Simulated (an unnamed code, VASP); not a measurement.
# CsSnI3 in two plane-wave programs

Aim: how closely do two programs agree when they are given the same cell, functional and k mesh? The cell is taken from a series of runs on this material, whose earlier steps may have relaxed, scaled, displaced or heated it; both programs get it as it stands.

Main program and level: unnamed code; plane waves, with VASP 6.6.1 beside it; PBEsol.

## (1) The structure

It takes space group Pm-3m (No. 221, cubic). The conventional cell has a = 6.286 Å, b = 6.286 Å, c = 6.286 Å, α = 90.00°, β = 90.00°, γ = 90.00°. Nearest to Cs lie 12 I at 4.45 Å. Nearest to Sn lie 6 I at 3.14 Å. I has 2 Sn at 3.14 Å and 4 Cs at 4.45 Å nearest. Farther neighbours and most contacts between anions are not listed.

Coordinates:

```xyz
5
Lattice="6.2862 0.0000 0.0000 0.0000 6.2862 0.0000 0.0000 0.0000 6.2862" Properties=species:S:1:pos:R:3 pbc="T T T"
Cs    3.1431    3.1431    3.1431
Sn    0.0000    0.0000    0.0000
I     3.1431    0.0000    0.0000
I     0.0000    0.0000    3.1431
I     0.0000    3.1431    0.0000
```

## (2) VASP: G0W0 gap, PBEsol

Quasiparticle shifts depend on high empty states and on the cores, so they are the hardest test of two PAW sets.

Lines of VASP's logs that name or quote its potential files are left out.

The run reads the wave functions of an earlier VASP run, which isn't shown here.

Contents of INCAR:

```
SYSTEM = CsSnI3
PREC = Accurate
ENCUT = 300
ISMEAR = 0
SIGMA = 0.01
LREAL = .FALSE.
GGA = PS
NBANDS = 586
ALGO = EVGW0
NELMGW = 1
ENCUTGW = 100
NOMEGA = 64
PRECFOCK = Fast
NBANDSGW = 30
LWAVE = .FALSE.
LCHARG = .FALSE.
```

Contents of POSCAR:

```
CsSnI3
1.0
    6.2862280000      0.0000000000      0.0000000000
    0.0000000000      6.2862280000      0.0000000000
    0.0000000000      0.0000000000      6.2862280000
Cs Sn I
1 1 3
Direct
    0.5000000000      0.5000000000      0.5000000000
    0.0000000000      0.0000000000      0.0000000000
    0.5000000000      0.0000000000      0.0000000000
    0.0000000000      0.0000000000      0.5000000000
    0.0000000000      0.5000000000      0.0000000000
```

Contents of KPOINTS:

```
Automatic mesh
0
Gamma
2 2 2
0 0 0
```

The projector-augmented-wave data sets are Cs_sv_GW, Sn_d_GW and I_GW (PBE family, release 64).

Started as:

```console
> export OMP_NUM_THREADS=3
> mpirun -np 1 vasp_std
```

Numbers of over 12 decimals in the logs are rounded to 6 here.

Output:

```text
[banner, memory and clock lines left out]
running    1 mpi-ranks, on    1 nodes
 distrk:  each k-point on    1 cores,    1 groups
 distr:  one band on    1 cores,    1 groups
 Offloading initialized ...    1 GPUs detected
 POSCAR found type information on POSCAR CsSnI
 POSCAR found :  3 types and       5 ions
|                                                                             |
|               ----> ADVICE to this user running VASP <----                  |
|                                                                             |
|     You enforced a specific xc type in the INCAR file but a different       |
|     [... a line on the potential file left out ...]
|     I HOPE YOU KNOW WHAT YOU ARE DOING!                                     |
|                                                                             |

|                                                                             |
|           W    W    AA    RRRRR   N    N  II  N    N   GGGG   !!!           |
|           W    W   A  A   R    R  NN   N  II  NN   N  G    G  !!!           |
|           W    W  A    A  R    R  N N  N  II  N N  N  G       !!!           |
|           W WW W  AAAAAA  RRRRR   N  N N  II  N  N N  G  GGG   !            |
|           WW  WW  A    A  R   R   N   NN  II  N   NN  G    G                |
|           W    W  A    A  R    R  N    N  II  N    N   GGGG   !!!           |
|                                                                             |
|     The default for ENCUTGWSOFT is different in this version of VASP.       |
|     please manually set ENCUTGWSOFT =100 in the INCAR file.                 |
|                                                                             |

 LDA part: xc-table for (Slater+PW92), standard interpolation
 found WAVECAR, reading the header
 POSCAR, INCAR and KPOINTS ok, starting setup
 FFT: planning ... GRIDC
 FFT: planning ... GRID_SOFT
 FFT: planning ... GRID
 reading WAVECAR
 the WAVECAR file was read successfully
 initial charge from wavefunction

 The Fermi energy was updated, please check that it is located mid-gap
 values below the HOMO (VB) or above the LUMO (CB) will cause erroneous energies
 E-fermi :   2.4239

 calculate exact exchange contribution
 the WAVEDER file was read successfully
|                                                                             |
|           W    W    AA    RRRRR   N    N  II  N    N   GGGG   !!!           |
|           W    W   A  A   R    R  NN   N  II  NN   N  G    G  !!!           |
|           W    W  A    A  R    R  N N  N  II  N N  N  G       !!!           |
|           W WW W  AAAAAA  RRRRR   N  N N  II  N  N N  G  GGG   !            |
|           WW  WW  A    A  R   R   N   NN  II  N   NN  G    G                |
|           W    W  A    A  R    R  N    N  II  N    N   GGGG   !!!           |
|                                                                             |
|     Automatic setting of frequency mesh for GW failed. Frequency mesh       |
|     properly not suitable for determining QP energies. Consider             |
|     increasing number of kpoints.                                           |
|                                                                             |

energies w=
    0.000    0.000    0.250    0.000    0.499    0.000    0.747    0.000
    0.993    0.000    1.237    0.000    1.479    0.000    1.717    0.000
    1.953    0.000    2.186    0.000    2.415    0.000    2.640    0.000
    2.863    0.000    3.083    0.000    3.300    0.000    3.514    0.000
    3.727    0.000    3.937    0.000    4.146    0.000    4.354    0.000
    4.561    0.000    4.768    0.000    4.976    0.000    5.184    0.000
    5.394    0.000    5.605    0.000    5.819    0.000    6.037    0.000
    6.258    0.000    6.484    0.000    6.716    0.000    6.954    0.000
    7.199    0.000    7.454    0.000    7.719    0.000    7.993    0.000
    8.283    0.000    8.586    0.000    8.907    0.000    9.246    0.000
    9.608    0.000    9.996    0.000   10.413    0.000   10.866    0.000
   11.358    0.000   11.898    0.000   12.493    0.000   13.154    0.000
   13.894    0.000   14.731    0.000   15.685    0.000   16.784    0.000
   18.068    0.000   19.585    0.000   21.409    0.000   23.642    0.000
   26.440    0.000   30.045    0.000   34.860    0.000   41.610    0.000
   51.734    0.000   68.565    0.000  101.973    0.000  199.787    0.000
 responsefunction array rank=     587
 LDA part: xc-table for (Slater+PW92), standard interpolation

 allocating  64 responsefunctions rank=   587
 shmem allocating  64 responsefunctions rank=   587
 response function shared by NCSHMEM nodes    1
 Doing            64  frequencies on each core in blocks of            64
NQ=   1    0.0000    0.0000    0.0000,
|.........|.........|.........|.........|.........|.........|.........|.........
 performed        339000 updates of chi_q(r,r)
 total number of BLAS operations        934.93 Gflops
NQ=   2    0.5000    0.0000    0.0000,
|.........|.........|.........|.........|.........|.........|.........|.........
 performed        818000 updates of chi_q(r,r)
 total number of BLAS operations       2253.05 Gflops
NQ=   3    0.5000    0.5000    0.0000,
|.........|.........|.........|.........|.........|.........|.........|.........
 performed       1297000 updates of chi_q(r,r)
 total number of BLAS operations       3422.64 Gflops
NQ=   4    0.5000    0.5000    0.5000,
|.........|.........|.........|.........|.........|.........|.........|.........
 performed       1636000 updates of chi_q(r,r)
 total number of BLAS operations       4249.41 Gflops
 resolving degeneracies of screened two electron integrals

 calculate QP shifts <psi_nk| G(iteration)W_0 |psi_nk>: iteration 1
 entering main loop
```

Parts of OUTCAR (step 2):

```text
ion  position               nearest neighbor table
   1  0.500  0.500  0.500-
   2  0.000  0.000  0.000-   3 3.14   4 3.14   5 3.14   4 3.14   5 3.14   3 3.14
   3  0.500  0.000  0.000-   2 3.14   2 3.14
   4  0.000  0.000  0.500-   2 3.14   2 3.14
   5  0.000  0.500  0.000-   2 3.14   2 3.14

  LATTYP: Found a simple cubic cell.
 ALAT       =     6.2862280000

 Subroutine GETGRP returns: Found 48 space group operations
 (whereof 48 operations were pure point group operations)

The static configuration has the point symmetry O_h .

 Found      4 irreducible k-points:

   k-points           NKPTS =      4   k-points in BZ     NKDIM =      8   number of bands    NBANDS=    586

   dimension x,y,z NGX =    36 NGY =   36 NGZ =   36
   dimension x,y,z NGXF=    72 NGYF=   72 NGZF=   72

   ENCUT  =  300.0 eV  22.05 Ry    4.70 a.u.   8.88  8.88  8.88*2*pi/ulx,y,z

   NELECT =      44.0000    total number of electrons

  energy-cutoff  :      300.00
  volume of cell :      248.41
      direct lattice vectors                 reciprocal lattice vectors
     6.286228000  0.000000000  0.000000000     0.159077908  0.000000000  0.000000000
     0.000000000  6.286228000  0.000000000     0.000000000  0.159077908  0.000000000
     0.000000000  0.000000000  6.286228000     0.000000000  0.000000000  0.159077908

 k-points in reciprocal lattice and weights: Automatic mesh
   0.00000000  0.00000000  0.00000000       0.125
   0.50000000  0.00000000  0.00000000       0.375
   0.50000000  0.50000000  0.00000000       0.375
   0.50000000  0.50000000  0.50000000       0.125

 E-fermi :   2.4239

 QP shifts <psi_nk| G(iteration)W_0 |psi_nk>: iteration 1
 for sc-GW calculations column KS-energies equals QP-energies in previous step
 and V_xc(KS)=  KS-energies - (<T + V_ion + V_H > + <T+V_H+V_ion>^1  + <V_x>^1)
 k-point   1 :       0.0000    0.0000    0.0000
  band No.  KS-energies  QP-energies   sigma(KS)   V_xc(KS)     V^pw_x(r,r')   Z            occupation Imag(sigma)
    ...
     19       0.2712      -0.4557     -11.7512     -10.7220     -13.9231       0.7063       2.0000       0.1312
     20       0.4089      -0.2573     -11.9089     -10.9728     -13.9547       0.7116       2.0000       0.1265
     21       0.4089      -0.2573     -11.9089     -10.9728     -13.9547       0.7116       2.0000       0.1265
     22       0.4089      -0.2573     -11.9089     -10.9728     -13.9547       0.7116       2.0000       0.1265
     23       4.5780       4.6507      -5.9383      -6.0310      -2.3865       0.7834       0.0000      -0.0870
     24       5.6285       5.7315      -6.0067      -6.1390      -2.4787       0.7794       0.0000      -0.0910
     25       5.6285       5.7315      -6.0067      -6.1390      -2.4787       0.7794       0.0000      -0.0910
     26       5.9225       6.0934      -6.8625      -7.0850      -3.1199       0.7681       0.0000      -0.0977
    ...

 k-point   2 :       0.5000    0.0000    0.0000
  band No.  KS-energies  QP-energies   sigma(KS)   V_xc(KS)     V^pw_x(r,r')   Z            occupation Imag(sigma)
    ...
     19       0.1191      -0.6081     -11.4308     -10.4033     -13.5821       0.7077       2.0000       0.1318
     20       0.3010      -0.3919     -11.7494     -10.7739     -13.8438       0.7104       2.0000       0.1288
     21       0.3010      -0.3919     -11.7494     -10.7739     -13.8438       0.7104       2.0000       0.1288
     22       0.8606       0.3636     -12.2079     -11.5220     -13.7353       0.7245       2.0000       0.1350
     23       3.3510       3.5882      -9.6415      -9.9659      -5.7872       0.7309       0.0000      -0.0684
     24       6.1021       6.3018      -6.8429      -7.1016      -3.1774       0.7717       0.0000      -0.0974
     25       6.3013       6.3338      -6.1733      -6.2157      -2.5078       0.7680       0.0000      -0.1004
     26       6.4941       6.7972     -10.4480     -10.8713      -5.9658       0.7160       0.0000      -0.1984
    ...

 k-point   3 :       0.5000    0.5000    0.0000
  band No.  KS-energies  QP-energies   sigma(KS)   V_xc(KS)     V^pw_x(r,r')   Z            occupation Imag(sigma)
    ...
     19      -0.0282      -0.7617     -11.4023     -10.3562     -13.6141       0.7012       2.0000       0.1377
     20       0.0441      -0.5299     -12.1952     -11.3808     -14.2518       0.7049       2.0000       0.1454
     21       0.8272       0.1389     -12.1221     -11.1656     -14.1364       0.7197       2.0000       0.1220
     22       1.5639       1.1261     -12.1939     -11.5983     -13.3541       0.7350       2.0000       0.1235
     23       3.0345       3.2637      -9.6287      -9.9404      -5.8915       0.7352       0.0000      -0.0608
     24       3.0345       3.2637      -9.6287      -9.9404      -5.8915       0.7352       0.0000      -0.0608
     25       6.1902       6.4822     -10.2446     -10.6429      -5.9735       0.7330       0.0000      -0.1752
     26       6.6340       6.8622      -6.4301      -6.7261      -2.6555       0.7710       0.0000      -0.1006
    ...

 k-point   4 :       0.5000    0.5000    0.5000
  band No.  KS-energies  QP-energies   sigma(KS)   V_xc(KS)     V^pw_x(r,r')   Z            occupation Imag(sigma)
    ...
     19       0.8418       0.1522     -12.1539     -11.1967     -14.1681       0.7204       2.0000       0.1214
     20       0.8418       0.1522     -12.1539     -11.1967     -14.1681       0.7204       2.0000       0.1214
     21       0.8418       0.1522     -12.1539     -11.1967     -14.1681       0.7204       2.0000       0.1214
     22       2.2566       1.8739     -12.2736     -11.7587     -13.1360       0.7433       2.0000       0.1148
     23       2.5913       2.8289      -9.2764      -9.5972      -5.5881       0.7407       0.0000      -0.0550
     24       2.5913       2.8289      -9.2764      -9.5972      -5.5881       0.7407       0.0000      -0.0550
     25       2.5913       2.8289      -9.2764      -9.5972      -5.5881       0.7407       0.0000      -0.0550
     26       5.4387       5.5365      -6.0495      -6.1753      -2.4216       0.7774       0.0000      -0.0954
    ...
```

## Going back to the frequency grid

Before these numbers are used, one warning in the log of VASP's run of step 2 needs an answer:

```text
 -----------------------------------------------------------------------------
|                                                                             |
|           W    W    AA    RRRRR   N    N  II  N    N   GGGG   !!!           |
|           W    W   A  A   R    R  NN   N  II  NN   N  G    G  !!!           |
|           W    W  A    A  R    R  N N  N  II  N N  N  G       !!!           |
|           W WW W  AAAAAA  RRRRR   N  N N  II  N  N N  G  GGG   !            |
|           WW  WW  A    A  R   R   N   NN  II  N   NN  G    G                |
|           W    W  A    A  R    R  N    N  II  N    N   GGGG   !!!           |
|                                                                             |
|     Automatic setting of frequency mesh for GW failed. Frequency mesh       |
|     properly not suitable for determining QP energies. Consider             |
|     increasing number of kpoints.                                           |
|                                                                             |
 -----------------------------------------------------------------------------
```

With NOMEGA = 64 and the range left to VASP, the grid reaches 200 eV, and near 10 eV its points lie 0.42 eV apart. Its first step, 0.25 eV, is too large beside a starting gap of 0.33 eV. The warning suggests more k points, but the grid itself can be refined on the same mesh. Unless CSHIFT is set, fewer frequencies also mean a wider broadening of the response, and a wide broadening shifts the quasiparticle levels.

The cure is more frequencies, with the end of the grid's dense part (OMEGAMAX) set by hand. CSHIFT is fixed as well, or the broadening would change with every grid. After a fresh ground state and empty bands, the GW step runs with these changes:

```diff
-NBANDS = 586
+NBANDS = 588
-NOMEGA = 64
+NOMEGA = 384
+MAXMEM = 1400
+OMEGAMAX = 30
+CSHIFT = 0.2
```

MAXMEM only caps each rank's memory. NBANDS is rounded up to a multiple of the ranks. Started by `mpirun -np 14 vasp_std`, it gives these band edges in OUTCAR:

```text
 k-point   4 :       0.5000    0.5000    0.5000
  band No.  KS-energies  QP-energies   sigma(KS)   V_xc(KS)     V^pw_x(r,r')   Z            occupation Imag(sigma)
    ...
     22       2.2566       1.9121     -12.2278     -11.7587     -13.1360       0.7342       2.0000       0.0352
     23       2.5913       2.8278      -9.2754      -9.5972      -5.5881       0.7349       0.0000      -0.0584
```

One finer run alone wouldn't show convergence, so it is part of a series:

| run | NOMEGA | OMEGAMAX (eV) | CSHIFT (eV) | spacing near 10 eV (eV) | grid warning | gap (eV) |
| --- | --- | --- | --- | --- | --- | --- |
| first run | 64 | default | default | 0.42 | yes | 0.955 |
| the same again | 64 | default | default | 0.42 | yes | 0.955 |
| test | 192 | 30 | 0.4 | 0.12 | no | 0.952 |
| test | 192 | 30 | 0.2 | 0.12 | no | 0.924 |
| rerun | 384 | 30 | 0.2 | 0.13 | no | 0.916 |
| test | 384 | 30 | 0.1 | 0.13 | no | 0.914 |

Doubling the grid from 192 to 384 points moves the gap by 8 meV, and the warning is gone. By the logs the larger grid is no finer near 10 eV, so it doesn't test the spacing there. Halving the broadening from 0.4 to 0.2 eV moves it by 28 meV, and halving it again by 1 meV. Apart from that spacing, that leaves about 0.02 eV of doubt from the frequency integration. Differences are taken before rounding. The first run was on 1 × NVIDIA H100 80GB HBM3 (shared with other runs) with 1 MPI rank × 3 threads of AMD EPYC 7R13 (Zen 3), shared host. The new runs used another build of VASP 6.6.1, on 14 MPI ranks of AMD EPYC (Zen 4) in a virtual machine, shared host.

The quasiparticle gap on this mesh is 0.92 eV, not 0.96 eV: the first grid put it 0.04 eV (4 %) too high. Anything else that rests on VASP's first quasiparticle levels still carries the first grid's error. The reruns keep the bands, response cutoff and k mesh of the first, so they say nothing about convergence in those.

(Continued in part 2 of 2.)

[Lines on the potential files, build, host, timing and source positions are cut from VASP's logs without a mark.]

[Logs are printed without paths, hosts, clocks, repeated set-up lines and the standing remarks that a program may print on its own settings, such as how far it seeks lower states.]

[Hosts, paths, dates, database ids (printed as entryN), source tags and the programs' standing remarks are cut or masked in the printed files.]
